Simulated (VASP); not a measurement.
# ZnSe7 (Pm-3m) in VASP: notebook

The runs below take ZnSe7 through single point, relaxation of cell and atoms, with PBE.

Program: VASP 6.6.1. These are calculated values, not measurements. Logs are shortened: lines on timing, memory, paths and dates and some standing lists are left out, and cuts for length are marked.

## Step 1: The cell of the first run

The structure is cubic, space group Pm-3m (No. 221). The conventional cell has a = 5.615 Å, b = 5.615 Å, c = 5.615 Å, α = 90.00°, β = 90.00°, γ = 90.00°. Within 3.7 Å of Zn (site symmetry m-3m) lie 6 Se at 2.81 Å. Within 3.7 Å of Se (site symmetry 4/mmm) lie 2 Zn at 2.81 Å and 4 Se at 2.81 Å. Se (site symmetry m-3m) has 6 Se at 2.81 Å within 3.7 Å. Within 3.7 Å of Se (site symmetry 4/mmm) lie 6 Se at 2.81 Å.

The cell was generated, and may not be a known phase.

## Step 2: Single point, PBE

The input, INCAR:

```
PREC = Accurate
ENCUT = 520
EDIFF = 1E-6
ISMEAR = 0
SIGMA = 0.2
LREAL = F
LASPH = T
NELM = 100
ALGO = Normal
ISIF = 2
LWAVE = F
LCHARG = F
GGA = PE
NBANDS = 37
```

The input, KPOINTS:

```
Automatic mesh
0
Gamma
  3 3 3
```

The input, POSCAR:

```
ZnSe7
1.0
    5.6154630930      0.0000000000      0.0000000000
    0.0000000000      5.6154630930      0.0000000000
    0.0000000000      0.0000000000      5.6154630930
Zn Se
1 7
Direct
    0.5000000000      0.5000000000      0.5000000000
    0.0000000000      0.5000000000      0.5000000000
    0.5000000000      0.0000000000      0.5000000000
    0.5000000000      0.5000000000      0.0000000000
    0.0000000000      0.0000000000      0.0000000000
    0.5000000000      0.0000000000      0.0000000000
    0.0000000000      0.5000000000      0.0000000000
    0.0000000000      0.0000000000      0.5000000000
```

Potentials or basis: VASP PAW PBE potentials, release 64 (Zn, Se).

Command:

```
$ cat potpaw_PBE.64/Zn/POTCAR potpaw_PBE.64/Se/POTCAR > POTCAR
$ mpirun -np 1 vasp_std > vasp.out
```

OUTCAR:

```text
PREC = Accurate
   ENCUT = 520
   EDIFF = 1E-6
   ISMEAR = 0
   LREAL = F
   LASPH = T
   NELM = 100
   ISIF = 2
   GGA = PE

 ion  position               nearest neighbor table
   1  0.500  0.500  0.500-   2 2.81   3 2.81   4 2.81   4 2.81   3 2.81   2 2.81
   2  0.000  0.500  0.500-   1 2.81   1 2.81
   3  0.500  0.000  0.500-   1 2.81   1 2.81
   4  0.500  0.500  0.000-   1 2.81   1 2.81
   5  0.000  0.000  0.000-
   6  0.500  0.000  0.000-
   7  0.000  0.500  0.000-
   8  0.000  0.000  0.500-

  LATTYP: Found a simple cubic cell.
 ALAT       =     5.6154630930

  Lattice vectors:

 A1 = (   5.6154630930,   0.0000000000,   0.0000000000)
 A2 = (   0.0000000000,   5.6154630930,   0.0000000000)
 A3 = (   0.0000000000,   0.0000000000,   5.6154630930)

Analysis of symmetry for initial positions (statically):
=====================================================================
 Subroutine PRICEL returns:
 Original cell was already a primitive cell.

 Routine SETGRP: Setting up the symmetry group for a
 simple cubic supercell.

 Subroutine GETGRP returns: Found 48 space group operations
 (whereof 48 operations were pure point group operations)
 out of a pool of 48 trial point group operations.

The static configuration has the point symmetry O_h .

Analysis of symmetry for dynamics (positions and initial velocities):
=====================================================================
 Subroutine PRICEL returns:
 Original cell was already a primitive cell.

 Routine SETGRP: Setting up the symmetry group for a
 simple cubic supercell.

 Subroutine GETGRP returns: Found 48 space group operations
 (whereof 48 operations were pure point group operations)
 out of a pool of 48 trial point group operations.

The dynamic configuration has the point symmetry O_h .

 Subroutine INISYM returns: Found 48 space group operations
 (whereof 48 operations are pure point group operations),
 and found     1 'primitive' translations

----------------------------------------------------------------------------------------

                                     Primitive cell

[... 80 lines left out ...]
   NELM   =    100;   NELMIN=  2; NELMDL= -5     # of ELM steps
   EDIFF  = 0.1E-05   stopping-criterion for ELM
   LREAL  =      F    real-space projection
   EDIFFG = 0.1E-04   stopping-criterion for IOM
   NSW    =      0    number of steps for IOM
   IBRION =     -1    ionic relax: 0-MD 1-quasi-New 2-CG
   NFREE  =      0    steps in history (QN), initial steepest desc. (CG)
   ISIF   =      2    stress and relaxation
   ISYM   =      2    0-nonsym 1-usesym 2-fastsym
   POTIM  = 0.5000    time-step for ionic-motion
   TEBEG  =    0.0;   TEEND  =   0.0 temperature during run
   PSTRESS=    0.0 pullay stress
   NELECT =      54.0000    total number of electrons
   NUPDOWN=      -1.0000    fix difference up-down
   EMIN   =  10.00;   EMAX   =-10.00  energy-range for DOS
   EFERMI =   0.00;   METHOD = LEGACY
   ISMEAR =     0;   SIGMA  =   0.20  broadening in eV -4-tet -1-fermi 0-gaus
   EFERMI_NEDOS =   21; number of points for ismear=-14 and -15
   IALGO  =     38    algorithm
   IMIX   =      4    mixing-type and parameters
     AMIX     =   0.40;   BMIX     =  1.00
     AMIX_MAG =   1.60;   BMIX_MAG =  1.00
  volume/ion in A,a.u.               =      22.13       149.37
  Fermi-wavevector in a.u.,A,eV,Ry     =   1.101930  2.082345 16.520858  1.214249
  Thomas-Fermi vector in A             =   2.238365
   LORBIT       =      0    0 simple, 1 ext, 2 COOP (PROOUT), +10 PAW based schemes
   GGA     = PE    functional components
   LHFCALC =     F    Hartree Fock is set to
   AEXX    =    0.0000 exact exchange contribution
   IVDW    =     0    specifies the selected vdW correction
   LEPSILON=     F    determine dielectric tensor
   LRPA    =     F    only Hartree local field effects (RPA)
 non-spin polarized calculation
 Gauss-broadening in eV      SIGMA  =   0.20
  energy-cutoff  :      520.00
  volume of cell :      177.07
 maximum number of plane-waves:      4801
 NGX is ok and might be reduce to    42
   NGX = 21   NGY = 21   NGZ = 21

 number of electron      54.0000026 magnetization

 Free energy of the ion-electron system (eV)
  ---------------------------------------------------
  ext. energy  EPLUGINS =         0.00000000
  ---------------------------------------------------
  free energy    TOTEN  =       -24.17524260 eV

  energy without entropy =      -23.99251641  energy(sigma->0) =      -24.08387951

 E-fermi :   4.4608     XC(G=0):  -9.9570

 val. band max:        4.3921119248   @ k =   0.3333   0.3333   0.0000
 cond. band min:       4.5016762219   @ k =   0.3333   0.3333   0.3333
 fundamental gap:      0.1095642971
 Fermi energy:         4.4607650180

 k-point     1 :       0.0000    0.0000    0.0000
  band No.  band energies     occupation
      1     -11.4975      2.00000
      2      -9.5962      2.00000
      3      -9.5962      2.00000
      4      -8.7423      2.00000
      5      -7.4641      2.00000
      6      -7.4641      2.00000
[... 149 lines left out ...]
     36       8.9002      0.00000
     37      10.1422      0.00000

------------------------ aborting loop because EDIFF is reached ----------------------------------------

  FORCE on cell =-STRESS in cart. coord.  units (eV):
  Direction    XX          YY          ZZ          XY          YZ          ZX
  --------------------------------------------------------------------------------------
  -------------------------------------------------------------------------------------
  Total       -0.3723140     -0.3723140     -0.3723140     -0.0000000      0.0000000     -0.0000000
  in kB       -3.3687070     -3.3687070     -3.3687070     -0.0000000      0.0000000     -0.0000000
  external PRESSURE =      -3.3687070 kB  Pullay stress =       0.0000000 kB

 VOLUME and BASIS-vectors are now :
 -----------------------------------------------------------------------------
  energy-cutoff  :      520.00
  volume of cell :      177.07
      direct lattice vectors                 reciprocal lattice vectors
     5.615463093  0.000000000  0.000000000     0.178079703  0.000000000  0.000000000
     0.000000000  5.615463093  0.000000000     0.000000000  0.178079703  0.000000000
     0.000000000  0.000000000  5.615463093     0.000000000  0.000000000  0.178079703

 POSITION                                       TOTAL-FORCE (eV/Angst)
 -----------------------------------------------------------------------------------
      2.80773      2.80773      2.80773         0.000000      0.000000      0.000000
      0.00000      2.80773      2.80773         0.000000      0.000000      0.000000
      2.80773      0.00000      2.80773         0.000000      0.000000      0.000000
      2.80773      2.80773      0.00000         0.000000      0.000000      0.000000
      0.00000      0.00000      0.00000         0.000000      0.000000      0.000000
      2.80773      0.00000      0.00000         0.000000      0.000000      0.000000
      0.00000      2.80773      0.00000         0.000000      0.000000      0.000000
      0.00000      0.00000      2.80773         0.000000      0.000000      0.000000
 -----------------------------------------------------------------------------------
    total drift:                                0.000000      0.000000     -0.000000

  FREE ENERGIE OF THE ION-ELECTRON SYSTEM (eV)
  ---------------------------------------------------
  free  energy   TOTEN  =       -24.1752426035 eV

  energy  without entropy=      -23.9925164105  energy(sigma->0) =      -24.08387951
```

Run time: 17 s. Hardware: 1 thread of Intel Xeon 6975P-C (Granite Rapids), shared host; peak memory 0.24 GiB.

What came out:

```yaml
Free_energy: -24.1752 eV
Pressure: -0.3 GPa
Band_gap_on_the_k_mesh: zero (bands 27 and 28 overlap by 1.92 eV)
```

Levels at points of the mesh, in eV from the Fermi level:
| k point | band 24 | band 25 | band 26 | band 27 | band 28 | band 29 |
| --- | --- | --- | --- | --- | --- | --- |
| (0.00, 0.00, 0.00) | -2.43 | -1.74 | 1.76 | 1.76 | 1.76 | 2.92 |

Caveat: the k points lie up to 0.37 Å⁻¹ apart, too coarse for converged energies and pressures of a metal.

## Step 3: Single point, PBE

This run uses another cell than the first one, of 21.86 Å³/atom.

The input, INCAR:

```
PREC = Accurate ; ENCUT = 520
EDIFF = 1E-7 ; ISMEAR = 0
SIGMA = 0.1 ; LREAL = False
LASPH = True ; NELM = 60
ALGO = Normal ; ISIF = 2
LWAVE = False ; LCHARG = True
GGA = PE ; LELF = True
LVHAR = True ; NBANDS = 37
```

The input, KPOINTS:

```
Automatic mesh
0
Gamma
  6 6 6
```

POSCAR: that of step 2 with these lines changed.

```diff
@@ -2,5 +2,5 @@
 1.0
-    5.6154630930      0.0000000000      0.0000000000
-    0.0000000000      5.6154630930      0.0000000000
-    0.0000000000      0.0000000000      5.6154630930
+    5.5923253867      0.0000000000      0.0000000000
+    0.0000000000      5.5923253867      0.0000000000
+    0.0000000000      0.0000000000      5.5923253867
 Zn Se
```

Potentials or basis: VASP PAW PBE potentials, release 64 (Zn, Se).

Command:

```
$ cat potpaw_PBE.64/Zn/POTCAR potpaw_PBE.64/Se/POTCAR > POTCAR
$ mpirun -np 1 vasp_std > vasp.out
```

It took 59 s on 1 thread of Intel Xeon 6975P-C (Granite Rapids), shared host; peak memory 0.31 GiB.

Results (log left out):

```
Free energy            : -25.3636 eV
Pressure               : 0.0 GPa
Band gap on the k mesh : zero (bands 27 and 28 overlap by 3.84 eV)
```

Levels at points of the mesh, in eV from the Fermi level:
```tsv
k point	band 24	band 25	band 26	band 27	band 28	band 29	band 30	band 31
(0.00, 0.00, 0.00)	-2.37	-1.53	1.84	1.84	1.84	3.02	3.02	3.02
(0.50, 0.00, 0.00)	-1.78	-1.68	-0.74	-0.72	1.97	2.16	2.16	2.80
(0.50, 0.50, 0.00)	-2.10	-1.91	-1.19	-1.02	-1.02	-0.73	-0.67	2.75
(0.50, 0.50, 0.50)	-2.13	-2.00	-2.00	-2.00	-1.95	-1.75	-1.75	-1.75
```

## Step 4: Relaxation of cell and atoms, PBE

This run uses another cell than the first one, of 32.25 Å³/atom.

The input, INCAR:

```
ALGO = Normal
EDIFF = 1E-6
EDIFFG = -0.08
ENCUT = 600
GGA = PE
IBRION = 2
ISIF = 3
ISMEAR = 0
LASPH = T
LCHARG = F
LREAL = F
LWAVE = F
NELM = 100
NSW = 36
PREC = Accurate
SIGMA = 0.2
```

The input, KPOINTS:

```
k-points
0
Gamma
  3 3 3
```

POSCAR: that of step 3 with these lines changed.

```diff
@@ -2,5 +2,5 @@
 1.0
-    5.5923253867      0.0000000000      0.0000000000
-    0.0000000000      5.5923253867      0.0000000000
-    0.0000000000      0.0000000000      5.5923253867
+    6.3659708000      0.0000000000      0.0000000000
+    0.0000000000      6.3659708000      0.0000000000
+    0.0000000000      0.0000000000      6.3659708000
 Zn Se
```

Potentials or basis: VASP PAW PBE potentials, release 64 (Zn, Se).

Command:

```
$ cat potpaw_PBE.64/Zn/POTCAR potpaw_PBE.64/Se/POTCAR > POTCAR
$ mpirun -np 1 vasp_std > vasp.out
```

OUTCAR:

```text
EDIFF = 1E-6
   EDIFFG = -0.08
   ENCUT = 600
   GGA = PE
   IBRION = 2
   ISIF = 3
   ISMEAR = 0
   LASPH = T
   LREAL = F
   NELM = 100
   NSW = 36
   PREC = Accurate

 ion  position               nearest neighbor table
   1  0.500  0.500  0.500-
   2  0.000  0.500  0.500-
   3  0.500  0.000  0.500-
   4  0.500  0.500  0.000-
   5  0.000  0.000  0.000-
   6  0.500  0.000  0.000-
   7  0.000  0.500  0.000-
   8  0.000  0.000  0.500-

  LATTYP: Found a simple cubic cell.
 ALAT       =     6.3659708000

  Lattice vectors:

 A1 = (   6.3659708000,   0.0000000000,   0.0000000000)
 A2 = (   0.0000000000,   6.3659708000,   0.0000000000)
[... 174 lines left out ...]
  Direction    XX          YY          ZZ          XY          YZ          ZX
  --------------------------------------------------------------------------------------
  -------------------------------------------------------------------------------------
  Total      -15.9750449    -15.9750449    -15.9750449     -0.0000000      0.0000000     -0.0000000
  in kB      -99.2107522    -99.2107522    -99.2107522     -0.0000000      0.0000000     -0.0000000
  external PRESSURE =     -99.2107522 kB  Pullay stress =       0.0000000 kB
[... 113 lines left out ...]
--------------------------------------- Ionic step        4  -------------------------------------------

 number of electron      54.0000009 magnetization

 Free energy of the ion-electron system (eV)
  ---------------------------------------------------
  ext. energy  EPLUGINS =         0.00000000
  ---------------------------------------------------
  free energy    TOTEN  =       -24.17990791 eV

  energy without entropy =      -24.00038096  energy(sigma->0) =      -24.09014444

 E-fermi :   4.5672     XC(G=0):  -9.9983

 val. band max:        4.4941730650   @ k =   0.3333   0.3333   0.0000
 cond. band min:       4.6113319893   @ k =   0.3333   0.3333   0.3333
 fundamental gap:      0.1171589243
 Fermi energy:         4.5672364632

 k-point     1 :       0.0000    0.0000    0.0000
  band No.  band energies     occupation
      1     -11.4719      2.00000
      2      -9.5400      2.00000
      3      -9.5400      2.00000
      4      -8.6740      2.00000
      5      -7.3718      2.00000
      6      -7.3718      2.00000
[... 164 lines left out ...]
  FREE ENERGIE OF THE ION-ELECTRON SYSTEM (eV)
  ---------------------------------------------------
  free  energy   TOTEN  =       -24.1799079099 eV

  energy  without entropy=      -24.0003809623  energy(sigma->0) =      -24.09014444

 reached required accuracy - stopping structural energy minimisation
```

OSZICAR:

```text
N       E                     dE             d eps       ncg     rms          rms(c)
DAV:   1     0.366718373735E+03    0.36672E+03   -0.23783E+04   256   0.164E+03
DAV:   2     0.168808157030E+02   -0.34984E+03   -0.34382E+03   320   0.299E+02
DAV:   3    -0.195750597008E+02   -0.36456E+02   -0.36105E+02   312   0.958E+01
[... 50 lines left out ...]
DAV:   3    -0.241821359441E+02    0.12789E-01   -0.22447E-02   264   0.699E-01    0.302E-01
DAV:   4    -0.241800491422E+02    0.20868E-02   -0.41165E-03   264   0.284E-01    0.117E-01
DAV:   5    -0.241799087973E+02    0.14034E-03   -0.35212E-04   312   0.203E-01    0.278E-02
DAV:   6    -0.241799087078E+02    0.89502E-07   -0.88670E-05   304   0.663E-02    0.112E-02
DAV:   7    -0.241799079099E+02    0.79791E-06   -0.30479E-06   264   0.137E-02
   4 F= -.24179908E+02 E0= -.24090144E+02  d E =-.366544E+01
```

Wall time 2.2 min (1 thread of Intel Xeon 6975P-C (Granite Rapids), shared host); peak memory 0.43 GiB.

What came out:

```
Free energy                           : -24.1799 eV
Relaxed volume                        : 21.93 Å³/atom
Relaxed cell                          : a = 5.598 Å, b = 5.598 Å, c = 5.598 Å, α = 90.00°, β = 90.00°, γ = 90.00°
Space group after relaxing (to 0.1 Å) : Pm-3m (No. 221)
Energy gained by relaxing             : 458.2 meV/atom
Ionic steps                           : 4
Pressure after relaxing               : 0.2 GPa
Band gap on the k mesh                : zero (bands 27 and 28 overlap by 1.95 eV)
```

The path:
```tsv
step	energy change (eV)	largest force (eV/Å)	pressure (GPa)	volume (Å³)
1	0.0000	0.0000	-9.92	257.98
2	-3.3863	0.0000	-3.73	190.38
3	-3.6593	0.0000	-0.85	178.59
4	-3.6654	0.0000	0.23	175.46
```

Final structure:
```xyz
8
Lattice="5.5984 0.0000 0.0000 0.0000 5.5984 0.0000 0.0000 0.0000 5.5984" Properties=species:S:1:pos:R:3 pbc="T T T"
Zn    2.7992    2.7992    2.7992
Se    0.0000    2.7992    2.7992
Se    2.7992    0.0000    2.7992
Se    2.7992    2.7992    0.0000
Se    0.0000    0.0000    0.0000
Se    2.7992    0.0000    0.0000
Se    0.0000    2.7992    0.0000
Se    0.0000    0.0000    2.7992
```

Caveat: the volume moved by over 15 % at a fixed basis, so the end points are rough; the highest band isn't always empty, so the run may have too few bands.

## Step 5: Relaxation of cell and atoms, PBE

The input, INCAR:

```
PREC = Accurate ; ENCUT = 600
EDIFF = 1E-7 ; ISMEAR = 0
SIGMA = 0.1 ; LREAL = False
LASPH = True ; NELM = 80
ALGO = Normal ; ISIF = 3
LWAVE = False ; LCHARG = False
GGA = PE ; IBRION = 2
NSW = 100 ; EDIFFG = -0.01
```

The input, KPOINTS:

```
Automatic mesh
0
Gamma
  6 6 6
```

POSCAR: that of step 4 with these lines changed.

```diff
@@ -2,5 +2,5 @@
 1.0
-    6.3659708000      0.0000000000      0.0000000000
-    0.0000000000      6.3659708000      0.0000000000
-    0.0000000000      0.0000000000      6.3659708000
+    5.6154630930      0.0000000000      0.0000000000
+    0.0000000000      5.6154630930      0.0000000000
+    0.0000000000      0.0000000000      5.6154630930
 Zn Se
```

Command:

```
$ cat potpaw_PBE.64/Zn/POTCAR potpaw_PBE.64/Se/POTCAR > POTCAR
$ mpirun -np 1 vasp_std > vasp.out
```

It took 3.2 min on 1 thread of Intel Xeon 6975P-C (Granite Rapids), shared host; peak memory 0.4 GiB.

Results (log left out):

```
Free energy                           : -25.3485 eV
Relaxed volume                        : 21.87 Å³/atom
Relaxed cell                          : a = 5.593 Å, b = 5.593 Å, c = 5.593 Å, α = 90.00°, β = 90.00°, γ = 90.00°
Space group after relaxing (to 0.1 Å) : Pm-3m (No. 221)
Energy gained by relaxing             : 0.7 meV/atom
Ionic steps                           : 3
Pressure after relaxing               : 0.0 GPa
```

Step by step:
| step | energy change (eV) | largest force (eV/Å) | pressure (GPa) | volume (Å³) |
| --- | --- | --- | --- | --- |
| 1 | 0.0000 | 0.0000 | -0.80 | 177.07 |
| 2 | -0.0047 | 0.0000 | 0.29 | 174.25 |
| 3 | -0.0054 | 0.0000 | 0.00 | 174.96 |

Final structure:
```cif
data_structure
_symmetry_space_group_name_H-M 'P 1'
_symmetry_Int_Tables_number 1
_cell_length_a 5.5930
_cell_length_b 5.5930
_cell_length_c 5.5930
_cell_angle_alpha 90.000
_cell_angle_beta 90.000
_cell_angle_gamma 90.000
_cell_volume 174.96
loop_
_atom_site_label
_atom_site_type_symbol
_atom_site_fract_x
_atom_site_fract_y
_atom_site_fract_z
_atom_site_occupancy
Zn1 Zn 0.50000 0.50000 0.50000 1
Se1 Se 0.00000 0.50000 0.50000 1
Se2 Se 0.50000 0.00000 0.50000 1
Se3 Se 0.50000 0.50000 0.00000 1
Se4 Se 0.00000 0.00000 0.00000 1
Se5 Se 0.50000 0.00000 0.00000 1
Se6 Se 0.00000 0.50000 0.00000 1
Se7 Se 0.00000 0.00000 0.50000 1
```

Levels at points of the mesh, in eV from the Fermi level:
```
           k point  band 25  band 26  band 27  band 28  band 29  band 30
(0.00, 0.00, 0.00)    -1.54     1.83     1.83     1.83     3.01     3.01
(0.50, 0.00, 0.00)    -1.69    -0.74    -0.72     1.95     2.15     2.15
(0.50, 0.50, 0.00)    -1.92    -1.20    -1.03    -1.03    -0.74    -0.68
(0.50, 0.50, 0.50)    -2.01    -2.01    -2.01    -1.95    -1.76    -1.76
```

Caveat: the highest band isn't always empty, so the run may have too few bands.

## Step 6: The runs side by side

| task | cell | k mesh | cutoff (eV) | smearing | gap on the mesh (eV) | pressure (GPa) | relaxed volume (Å³/atom) |
| --- | --- | --- | --- | --- | --- | --- | --- |
| single point | a = 5.615 Å, 8 atoms | 3 × 3 × 3 | 520 | gaussian 0.2 eV | none | -0.3 | - |
| single point | a = 5.592 Å, 8 atoms | 6 × 6 × 6 | 520 | gaussian 0.1 eV | none | 0.0 | - |
| relaxation of cell and atoms | relaxed from a = 6.366 Å, 8 atoms | 3 × 3 × 3 | 600 | gaussian 0.2 eV | none | 0.2 | 21.93 |
| relaxation of cell and atoms | relaxed from a = 5.615 Å, 8 atoms | 6 × 6 × 6 | 600 | gaussian 0.1 eV | - | 0.0 | 21.87 |

Alike in all rows: level PBE; potentials or basis VASP PAW PBE potentials, release 64 (Zn, Se); no spin polarisation.

Caveats: some runs use coarse meshes; the highest band isn't always empty, so the run may have too few bands (at least some runs); the volume moved by over 15 % at a fixed basis, so the end points are rough (at least some runs).

Total energies depend on the potentials used, so only differences within one code and one set of settings carry meaning.

The gap in the log of VASP goes by the Fermi energy; the results here count the filled bands.

Refining the calculation:

The output of one of the VASP runs behind these results (ZnSe7, PBE, 6×6×6 mesh) holds a warning:

```
Your highest band is occupied at some k-points! Unless you are
performing a calculation for an insulator or semiconductor, without
unoccupied bands, you have included TOO FEW BANDS!! Please increase
the parameter NBANDS in file INCAR to ensure that the highest band
is unoccupied at all k-points. It is always recommended to include
a few unoccupied bands to accelerate the convergence of
molecular-dynamics runs (even for insulators or semiconductors),
since the presence of unoccupied bands improves wavefunction
prediction and helps to suppress 'band-crossings'.
```

With 32 bands the highest one wasn't always empty. A run without an empty band can't tell whether further states should be occupied, and if they should, its results are off.

So the calculation was run again with this line in the INCAR, all else as before:

```
NBANDS = 45
```

The warning no longer appears.

|  | first run | second run |
| --- | --- | --- |
| energy per atom, σ → 0 (eV) | -3.1668 | -3.1686 |
| relaxed volume per atom (Å³) | 21.87 | 21.87 |
| relaxed length of the first cell vector (Å) | 5.593 | 5.593 |

Here the values hardly move, which could only be known by checking.

Both runs used VASP 6.6.1, the later one in a build with local bug fixes. The second took 7.8 min on one core of an Intel Xeon Platinum 8375C, on a shared host.
